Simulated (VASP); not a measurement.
# HfO2 in VASP: further runs

Aim: see how the results for HfO2 move with the level of theory and the settings. Levels: LDA, PBE, r2SCAN, PBEsol. Tasks: single point, relaxation of cell and atoms.

Program: VASP 6.6.1. These are calculated values, not measurements. Logs are shortened: lines on timing, memory, paths and dates and some standing lists are left out, and cuts for length are marked.

### Step 1. The cell of the first run

The cell holds a slab with vacuum, 3 atoms: a = 3.232 Å, b = 3.232 Å, c = 29.276 Å, α = 90.00°, β = 90.00°, γ = 120.00°.

### Step 2. Single point, LDA

INCAR reads:

```
SYSTEM = HfO2
ALGO = Normal
DIPOL = 0.5 0.5 0.307
EDIFF = 1E-7
ENCUT = 520
IDIPOL = 3
ISIF = 2
ISMEAR = 0
LASPH = .True.
LCHARG = .False.
LDIPOL = .True.
LREAL = .False.
LWAVE = .False.
NBANDS = 18
NELM = 60
PREC = Accurate
SIGMA = 0.01
```

KPOINTS reads:

```
k-points
0
Gamma
  12 12 1
  0 0 0
```

POSCAR reads:

```
HfO2
1.0
    3.2321256661      0.0000000000      0.0000000000
   -1.6160628331      2.7991029351      0.0000000000
    0.0000000000      0.0000000000     29.2760023432
Hf O
1 2
Direct
    0.0000000000      0.0000000000      0.3074190217
    0.3333333333      0.6666666667      0.3401971081
    0.6666666667      0.3333333333      0.2746409353
```

Potentials or basis: VASP PAW LDA potentials, release 64 (Hf_pv, O).

Command:

```
> cat potpaw_LDA.64/Hf_pv/POTCAR potpaw_LDA.64/O/POTCAR > POTCAR
> mpirun -np 1 vasp_std > vasp.out
```

OUTCAR:

```text
SYSTEM = HfO2
   EDIFF = 1E-7
   ENCUT = 520
   ISIF = 2
   ISMEAR = 0
   LASPH = .True.
   LREAL = .False.
   NELM = 60
   PREC = Accurate

 ion  position               nearest neighbor table
   1  0.000  0.000  0.307-   2 2.10   3 2.10   3 2.10   2 2.10   3 2.10   2 2.10
   2  0.333  0.667  0.340-   1 2.10   1 2.10   1 2.10
   3  0.667  0.333  0.275-   1 2.10   1 2.10   1 2.10

  LATTYP: Found a hexagonal cell.
 ALAT       =     3.2321256661
 C/A-ratio  =     9.0578168573

  Lattice vectors:

 A1 = (   3.2321256661,   0.0000000000,   0.0000000000)
 A2 = (  -1.6160628331,   2.7991029351,   0.0000000000)
 A3 = (   0.0000000000,   0.0000000000,  29.2760023432)

Analysis of symmetry for initial positions (statically):
=====================================================================
 Subroutine PRICEL returns:
 Original cell was already a primitive cell.

 Routine SETGRP: Setting up the symmetry group for a
 hexagonal supercell.

 Subroutine GETGRP returns: Found 12 space group operations
 (whereof  6 operations were pure point group operations)
 out of a pool of 24 trial point group operations.

The static configuration has the point symmetry C_3v.
 The point group associated with its full space group is D_3d.

Analysis of symmetry for dynamics (positions and initial velocities):
=====================================================================
 Subroutine PRICEL returns:
 Original cell was already a primitive cell.

 Routine SETGRP: Setting up the symmetry group for a
 hexagonal supercell.

 Subroutine GETGRP returns: Found 12 space group operations
 (whereof  6 operations were pure point group operations)
 out of a pool of 24 trial point group operations.

The dynamic configuration has the point symmetry C_3v.
 The point group associated with its full space group is D_3d.

 Subroutine INISYM returns: Found 12 space group operations
 (whereof  6 operations are pure point group operations),
 and found     1 'primitive' translations

----------------------------------------------------------------------------------------

                                     Primitive cell

  volume of cell :     264.8615

  direct lattice vectors                    reciprocal lattice vectors
     3.232125666  0.000000000  0.000000000     0.309393911  0.178628658  0.000000000
    -1.616062833  2.799102935  0.000000000     0.000000000  0.357257315  0.000000000
     0.000000000  0.000000000 29.276002343     0.000000000  0.000000000  0.034157669

  length of vectors
     3.232125666  3.232125666 29.276002343     0.357257315  0.357257315  0.034157669

[... 85 lines left out ...]
   TEBEG  =    0.0;   TEEND  =   0.0 temperature during run
   PSTRESS=    0.0 pullay stress
   NELECT =      22.0000    total number of electrons
   NUPDOWN=      -1.0000    fix difference up-down
   EMIN   =  10.00;   EMAX   =-10.00  energy-range for DOS
   EFERMI =   0.00;   METHOD = LEGACY
   ISMEAR =     0;   SIGMA  =   0.01  broadening in eV -4-tet -1-fermi 0-gaus
   EFERMI_NEDOS =   21; number of points for ismear=-14 and -15
   IALGO  =     38    algorithm
   IMIX   =      4    mixing-type and parameters
     AMIX     =   0.40;   BMIX     =  1.00
     AMIX_MAG =   1.60;   BMIX_MAG =  1.00
  volume/ion in A,a.u.               =      88.29       595.79
  Fermi-wavevector in a.u.,A,eV,Ry     =   0.714293  1.349817  6.941880  0.510214
  Thomas-Fermi vector in A             =   1.802154
   LORBIT       =      0    0 simple, 1 ext, 2 COOP (PROOUT), +10 PAW based schemes
   GGA     = CA    functional components
   LHFCALC =     F    Hartree Fock is set to
   AEXX    =    0.0000 exact exchange contribution
   IVDW    =     0    specifies the selected vdW correction
   LEPSILON=     F    determine dielectric tensor
   LRPA    =     F    only Hartree local field effects (RPA)
 non-spin polarized calculation
 Gauss-broadening in eV      SIGMA  =   0.01
  energy-cutoff  :      520.00
  volume of cell :      264.86
 maximum number of plane-waves:      7236
   NGX = 13   NGY = 13   NGZ =109

 dipolmoment           0.000000      0.000000     -0.000037 electrons x Angstroem

 number of electron      22.0000009 magnetization

 dipolmoment           0.000000      0.000000      0.000000 electrons x Angstroem

 Free energy of the ion-electron system (eV)
  ---------------------------------------------------
  ext. energy  EPLUGINS =         0.00000000
  ---------------------------------------------------
  free energy    TOTEN  =       -32.17293860 eV

  energy without entropy =      -32.17293860  energy(sigma->0) =      -32.17293860

 E-fermi :  -6.7570     XC(G=0):  -1.9633

 val. band max:       -6.8421283995   @ k =   0.1667   0.1667   0.0000
 cond. band min:      -2.0546938067   @ k =   0.5000  -0.0000   0.0000
 fundamental gap:      4.7874345928
 Fermi energy:        -6.7569877137

 k-point     1 :       0.0000    0.0000    0.0000
  band No.  band energies     occupation
      1     -35.6638      2.00000
      2     -35.2038      2.00000
      3     -35.2038      2.00000
      4     -23.6916      2.00000
      5     -21.6820      2.00000
      6     -10.5163      2.00000
[... 376 lines left out ...]
      5     -22.2448      2.00000
      6      -9.8266      2.00000
[... 10 lines left out ...]
     17       5.1364      0.00000
     18       6.0853      0.00000

------------------------ aborting loop because EDIFF is reached ----------------------------------------

 vacuum level on the upper side and lower side of the slab       (xc-potential included)        -0.007        -0.007

  FORCE on cell =-STRESS in cart. coord.  units (eV):
  Direction    XX          YY          ZZ          XY          YZ          ZX
  --------------------------------------------------------------------------------------
  -------------------------------------------------------------------------------------
  Total       -2.4991570     -2.4991570     -1.1368222      0.0000000      0.0000000      0.0000000
  in kB      -15.1176830    -15.1176830     -6.8767663      0.0000000      0.0000000      0.0000000
  external PRESSURE =     -12.3707108 kB  Pullay stress =       0.0000000 kB

 VOLUME and BASIS-vectors are now :
 -----------------------------------------------------------------------------
  energy-cutoff  :      520.00
  volume of cell :      264.86
      direct lattice vectors                 reciprocal lattice vectors
     3.232125666  0.000000000  0.000000000     0.309393911  0.178628658  0.000000000
    -1.616062833  2.799102935  0.000000000     0.000000000  0.357257315  0.000000000
     0.000000000  0.000000000 29.276002343     0.000000000  0.000000000  0.034157669

 POSITION                                       TOTAL-FORCE (eV/Angst)
 -----------------------------------------------------------------------------------
      0.00000      0.00000      9.00000        -0.000000     -0.000000     -0.000000
     -0.00000      1.86607      9.95961         0.000000      0.000000     -0.568611
      1.61606      0.93303      8.04039        -0.000000     -0.000000      0.568611
 -----------------------------------------------------------------------------------
    total drift:                                0.000000      0.000000      0.000010

  FREE ENERGIE OF THE ION-ELECTRON SYSTEM (eV)
  ---------------------------------------------------
  free  energy   TOTEN  =       -32.1729385953 eV

  energy  without entropy=      -32.1729385953  energy(sigma->0) =      -32.17293860

 vacuum level on the upper side and lower side of the slab         1.384         1.384
```

Run time: 71 s. Hardware: 1 thread of AMD EPYC 9R45 (Zen 5), shared host; peak memory 0.29 GiB.

Results:

```
Free energy            : -32.1729 eV
Largest force          : 0.569 eV/Å
Band gap on the k mesh : 4.79 eV (least direct gap 5.03 eV)
```

Forces on the atoms (eV/Å):
```
Hf   0.000  0.000  0.000
O    0.000  0.000 -0.569
O    0.000  0.000  0.569
```

Levels at points of the mesh, in eV from the valence-band top:
```tsv
k point	band 7	band 8	band 9	band 10	band 11	band 12	band 13	band 14	band 15	band 16
(0.00, 0.00, 0.00)	-3.67	-3.25	-0.68	-0.24	-0.24	5.04	5.04	5.50	7.61	7.65
(0.50, 0.00, 0.00)	-2.58	-1.80	-1.30	-0.97	-0.41	4.79	5.96	7.08	9.89	10.83
```

Caveat: spin-orbit coupling is left out, which moves the levels of the heavy elements.

### Step 3. Single point, PBE

This run uses another cell than the first one.

INCAR reads:

```
SYSTEM = HfO2
  PREC = Accurate
  ENCUT = 520
  EDIFF = 1E-6
  ISMEAR = -1
  SIGMA = 0.02
  LREAL = .FALSE.
  LASPH = .TRUE.
  NELM = 80
  ALGO = Normal
  ISIF = 2
  LWAVE = .FALSE.
  LCHARG = .FALSE.
  LDIPOL = .TRUE.
  IDIPOL = 3
  DIPOL = 0.5 0.5 0.307
  GGA = PE
  NBANDS = 18
```

KPOINTS reads:

```
regular mesh
0
G
  12 12 1
  0 0 0
```

POSCAR reads:

```
HfO2
1.0
    3.2523317518      0.0000000000      0.0000000000
   -1.6261658759      2.8166019186      0.0000000000
    0.0000000000      0.0000000000     29.2760023432
Hf O
1 2
Direct
    0.0000000000      0.0000000000      0.3074190217
    0.3333333333      0.6666666667      0.3405371111
    0.6666666667      0.3333333333      0.2743009323
```

Potentials or basis: VASP PAW PBE potentials, release 64 (Hf_pv, O).

Command:

```
> cat potpaw_PBE.64/Hf_pv/POTCAR potpaw_PBE.64/O/POTCAR > POTCAR
> mpirun -np 1 vasp_std > vasp.out
```

Run time: 69 s. Hardware: 1 thread of AMD EPYC 9R45 (Zen 5), shared host; peak memory 0.35 GiB.

Results (log left out):

```yaml
Free_energy: -29.8350 eV
Largest_force: 0.197 eV/Å
Band_gap_on_the_k_mesh: 4.84 eV (least direct gap 5.07 eV)
```

Forces in eV/Å, atoms in the order of the input:
```
Hf   0.000  0.000  0.000
O    0.000  0.000 -0.197
O    0.000  0.000  0.197
```

Levels at points of the mesh, in eV from the valence-band top:
| k point | band 9 | band 10 | band 11 | band 12 | band 13 | band 14 |
| --- | --- | --- | --- | --- | --- | --- |
| (0.00, 0.00, 0.00) | -0.62 | -0.25 | -0.25 | 5.11 | 5.11 | 5.49 |
| (0.50, 0.00, 0.00) | -1.25 | -0.98 | -0.40 | 4.84 | 6.01 | 7.09 |

Caveat: spin-orbit coupling is left out, which moves the levels of the heavy elements.

### Step 4. Single point, r2SCAN

POSCAR reads:

```
HfO2
1.0
    3.2321256661      0.0000000000      0.0000000000
   -1.6160628331      2.7991029351      0.0000000000
    0.0000000000      0.0000000000     29.2760023432
Hf O
1 2
Direct
    0.0000000000      0.0000000000      0.3074190217
    0.3333333333      0.6666666667      0.3401971081
    0.6666666667      0.3333333333      0.2746409353
```

INCAR.step1 reads:

```
SYSTEM = HfO2
ALGO     = Normal         ! electronic algorithm
DIPOL    = 0.5 0.5 0.307
EDIFF    = 1E-4           ! SCF threshold, eV
ENCUT    = 520            ! plane-wave cutoff, eV
GGA      = PE             ! functional
IDIPOL   = 3            
ISMEAR   = -1             ! smearing method
LASPH    = .TRUE.         ! aspherical terms in the spheres
LCHARG   = .FALSE.        ! write CHGCAR
LDIPOL   = .TRUE.       
LREAL    = .FALSE.        ! projectors in reciprocal space
LWAVE    = .TRUE.         ! write WAVECAR
NBANDS   = 18             ! bands
NELM     = 80             ! most SCF steps
PREC     = Accurate       ! precision mode
SIGMA    = 0.02           ! smearing width, eV
```

INCAR.step2 reads:

```
SYSTEM = HfO2
ALGO     = Normal         ! electronic algorithm
DIPOL    = 0.5 0.5 0.307
EDIFF    = 1E-6           ! SCF threshold, eV
ENCUT    = 520            ! plane-wave cutoff, eV
IDIPOL   = 3            
ISIF     = 2              ! what is computed and relaxed
ISMEAR   = -1             ! smearing method
ISTART   = 1            
LASPH    = .TRUE.         ! aspherical terms in the spheres
LCHARG   = .FALSE.        ! write CHGCAR
LDIPOL   = .TRUE.       
LMIXTAU  = .TRUE.       
LREAL    = .FALSE.        ! projectors in reciprocal space
LWAVE    = .FALSE.        ! write WAVECAR
METAGGA  = R2SCAN         ! meta-GGA
NBANDS   = 18             ! bands
NELM     = 80             ! most SCF steps
PREC     = Accurate       ! precision mode
SIGMA    = 0.02           ! smearing width, eV
```

KPOINTS reads:

```
k-points
0
G
  12 12 1
  0 0 0
```

Command:

```
> cat potpaw_PBE.64/Hf_pv/POTCAR potpaw_PBE.64/O/POTCAR > POTCAR
> cp INCAR.step1 INCAR
> mpirun -np 1 vasp_std > vasp.out
> cp INCAR.step2 INCAR
> mpirun -np 1 vasp_std > vasp.out
```

Run time: 6.7 min. Hardware: 1 thread of AMD EPYC 9R45 (Zen 5), shared host; peak memory 0.42 GiB.

Results (log left out):

```yaml
Free_energy: -67.8935 eV
Largest_force: 0.216 eV/Å
Band_gap_on_the_k_mesh: 5.48 eV (least direct gap 5.73 eV)
```

Forces on the atoms (eV/Å):
```
Hf   0.000  0.000  0.000
O    0.000  0.000 -0.216
O    0.000  0.000  0.216
```

Levels at points of the mesh, in eV from the valence-band top:
| k point | band 8 | band 9 | band 10 | band 11 | band 12 | band 13 | band 14 | band 15 |
| --- | --- | --- | --- | --- | --- | --- | --- | --- |
| (0.00, 0.00, 0.00) | -3.25 | -0.65 | -0.27 | -0.27 | 5.74 | 5.74 | 6.34 | 8.13 |
| (0.50, 0.00, 0.00) | -1.86 | -1.27 | -1.03 | -0.42 | 5.48 | 6.66 | 7.77 | 10.51 |

Caveat: the PAW data sets were made with another functional, which shifts forces and pressure a little; spin-orbit coupling is left out, which moves the levels of the heavy elements.

### Step 5. Single point, r2SCAN

POSCAR is that of step 4.

INCAR.step1 reads:

```
  ALGO = Normal
  DIPOL = 0.5 0.5 0.307
  EDIFF = 1E-4
  ENCUT = 520
  GGA = PE
  IDIPOL = 3
  ISMEAR = 0
  LASPH = True
  LCHARG = False
  LDIPOL = True
  LREAL = False
  LWAVE = True
  NBANDS = 18
  NELM = 100
  PREC = Accurate
  SIGMA = 0.01
```

INCAR.step2 reads:

```
  ALGO = Normal
  DIPOL = 0.5 0.5 0.307
  EDIFF = 1E-7
  ENCUT = 520
  IDIPOL = 3
  ISIF = 2
  ISMEAR = 0
  ISTART = 1
  LASPH = True
  LCHARG = False
  LDIPOL = True
  LMIXTAU = True
  LREAL = False
  LWAVE = False
  METAGGA = R2SCAN
  NBANDS = 18
  NELM = 100
  PREC = Accurate
  SIGMA = 0.01
```

KPOINTS reads:

```
k-points
0
Gamma
  12 12 1
```

Command:

```
> cat potpaw_PBE.64/Hf_pv/POTCAR potpaw_PBE.64/O/POTCAR > POTCAR
> cp INCAR.step1 INCAR
> mpirun -np 1 vasp_std > vasp.out
> cp INCAR.step2 INCAR
> mpirun -np 1 vasp_std > vasp.out
```

Run time: 8 min. Hardware: 1 thread of AMD EPYC 9R45 (Zen 5), shared host; peak memory 0.43 GiB.

Results (log left out):

```
Free energy            : -67.8935 eV
Largest force          : 0.216 eV/Å
Band gap on the k mesh : 5.48 eV (least direct gap 5.73 eV)
```

Forces in eV/Å, atoms in the order of the input:
```
Hf   0.000  0.000  0.000
O    0.000  0.000 -0.216
O    0.000  0.000  0.216
```

Levels at points of the mesh, in eV from the valence-band top:
```
           k point  band 8  band 9  band 10  band 11  band 12  band 13  band 14  band 15
(0.00, 0.00, 0.00)   -3.25   -0.65    -0.27    -0.27     5.74     5.74     6.33     8.12
(0.50, 0.00, 0.00)   -1.86   -1.27    -1.03    -0.42     5.48     6.66     7.77    10.51
```

Caveat: the PAW data sets were made with another functional, which shifts forces and pressure a little; spin-orbit coupling is left out, which moves the levels of the heavy elements.

### Step 6. Relaxation of cell and atoms, PBEsol

This run uses another cell than the first one.

INCAR reads:

```
PREC = Accurate ; ENCUT = 600
EDIFF = 1E-6 ; ISMEAR = -1
SIGMA = 0.02 ; LREAL = False
LASPH = True ; NELM = 100
ALGO = Normal ; ISIF = 3
LWAVE = False ; LCHARG = False
LDIPOL = True ; IDIPOL = 3
DIPOL = 0.5 0.5 0.307 ; GGA = PS
IBRION = 2 ; NSW = 80
EDIFFG = -0.005
```

KPOINTS reads:

```
regular mesh
0
Gamma
  12 12 1
```

POSCAR reads:

```
HfO2
1.0
    3.2523317518      0.0000000000      0.0000000000
   -1.6261658759      2.8166019186      0.0000000000
    0.0000000000      0.0000000000     29.2760023432
Hf O
1 2
Direct
    0.0000000000      0.0000000000      0.3074190217
    0.3333333333      0.6666666667      0.3405371111
    0.6666666667      0.3333333333      0.2743009323
```

Potentials or basis: VASP PAW PBE potentials, release 64 (Hf_pv, O).

Command:

```
> cat potpaw_PBE.64/Hf_pv/POTCAR potpaw_PBE.64/O/POTCAR > POTCAR
> mpirun -np 1 vasp_std > vasp.out
```

It took 40 min on 1 thread of AMD EPYC 9R45 (Zen 5), shared host; peak memory 0.64 GiB.

The run converged. Its results:

```yaml
Free_energy: -31.0483 eV
Relaxed_volume: 21.87 Å³/atom
Relaxed_cell: a = 3.207 Å, b = 3.207 Å, c = 7.365 Å, α = 90.00°, β = 90.00°, γ = 120.00°
Space_group_after_relaxing_to_0.1_Å: P-3m1 (No. 164)
Largest_force_after_relaxing: 0.004 eV/Å
Band_gap_on_the_k_mesh: 4.93 eV (least direct gap 5.18 eV)
```

Forces in eV/Å, atoms in the order of the input:
```
Hf   0.000  0.000  0.000
O    0.000  0.000 -0.004
O    0.000  0.000  0.004
```

Final structure:
```
CELL_PARAMETERS angstrom
3.20750 0.00000 0.00000
-1.60375 2.77778 0.00000
0.00000 0.00000 7.36506
ATOMIC_POSITIONS crystal
Hf 0.00000 0.00000 0.30742
O 0.33333 0.66667 0.17720
O 0.66667 0.33333 0.43764
```

Levels at points of the mesh, in eV from the valence-band top:
```
           k point  band 8  band 9  band 10  band 11  band 12  band 13  band 14  band 15
(0.00, 0.00, 0.00)   -3.34   -0.68    -0.24    -0.24     5.22     5.22     5.55     7.52
(0.50, 0.00, 0.00)   -1.82   -1.33    -0.96    -0.43     4.93     6.19     7.34    10.20
```

Caveat: the volume moved by over 15 % at a fixed basis, so the end points are rough; the PAW data sets were made with another functional, which shifts forces and pressure a little; spin-orbit coupling is left out, which moves the levels of the heavy elements.

### Step 7. Summary

```csv
task,level,potentials or basis,cell,cutoff (eV),smearing,gap on the mesh (eV),largest force (eV/Å)
single point,LDA,"VASP PAW LDA potentials, release 64 (Hf_pv, O)","a = 3.232, b = 3.232, c = 29.276 Å, angles 90.0, 90.0, 120.0°, 3 atoms",520,gaussian 0.01 eV,4.79,0.57
single point,PBE,"VASP PAW PBE potentials, release 64 (Hf_pv, O)","a = 3.252, b = 3.252, c = 29.276 Å, angles 90.0, 90.0, 120.0°, 3 atoms",520,fermi-dirac 0.02 eV,4.84,0.20
single point,r2SCAN,"VASP PAW PBE potentials, release 64 (Hf_pv, O)","a = 3.232, b = 3.232, c = 29.276 Å, angles 90.0, 90.0, 120.0°, 3 atoms",520,fermi-dirac 0.02 eV,5.48,0.22
single point,r2SCAN,"VASP PAW PBE potentials, release 64 (Hf_pv, O)","a = 3.232, b = 3.232, c = 29.276 Å, angles 90.0, 90.0, 120.0°, 3 atoms",520,gaussian 0.01 eV,5.48,0.22
relaxation of cell and atoms,PBEsol,"VASP PAW PBE potentials, release 64 (Hf_pv, O)","relaxed from a = 3.252, b = 3.252, c = 29.276 Å, angles 90.0, 90.0, 120.0°, 3 atoms",600,fermi-dirac 0.02 eV,4.93,-
```

Alike in all rows: no spin polarisation; k mesh 12 × 12 × 1.

Caveats: spin-orbit coupling is left out, which moves the levels of the heavy elements; the PAW data sets were made with another functional, which shifts forces and pressure a little (at least some runs); the volume moved by over 15 % at a fixed basis, so the end points are rough (at least some runs).

Absolute energies hang on the potentials; compare differences alone.

A second look at the settings:

There is a fault in the input of one of the VASP runs behind these results (HfO2, PBEsol, 12×12×1 mesh). ISIF = 3 relaxes the whole cell, including the vector across the vacuum. That length has no physical value to relax to, so the relaxed volume means nothing, and if the vacuum shrinks the periodic images begin to interact. Only the in-plane vectors should relax.

The run was repeated with this line in the INCAR, and nothing else changed:

```
LATTICE_CONSTRAINTS = .TRUE. .TRUE. .FALSE.
```

|  | first run | second run |
| --- | --- | --- |
| length of the vector across the vacuum (Å) | 7.365 | 29.276 |
| relaxed length of the first cell vector (Å) | 3.207 | 3.206 |
| relaxed length of the second cell vector (Å) | 3.207 | 3.206 |
| gap on the k mesh (eV) | 4.93 | 4.93 |

The first run's third vector and volume are artefacts of the relaxation. The in-plane vectors agree to 0.002 Å, so those stand.

Both runs used VASP 6.6.1, the later one in a build with local bug fixes that don't change this comparison. The second took 5.0 min on one core of an Intel Xeon 6975P-C, on a shared host.
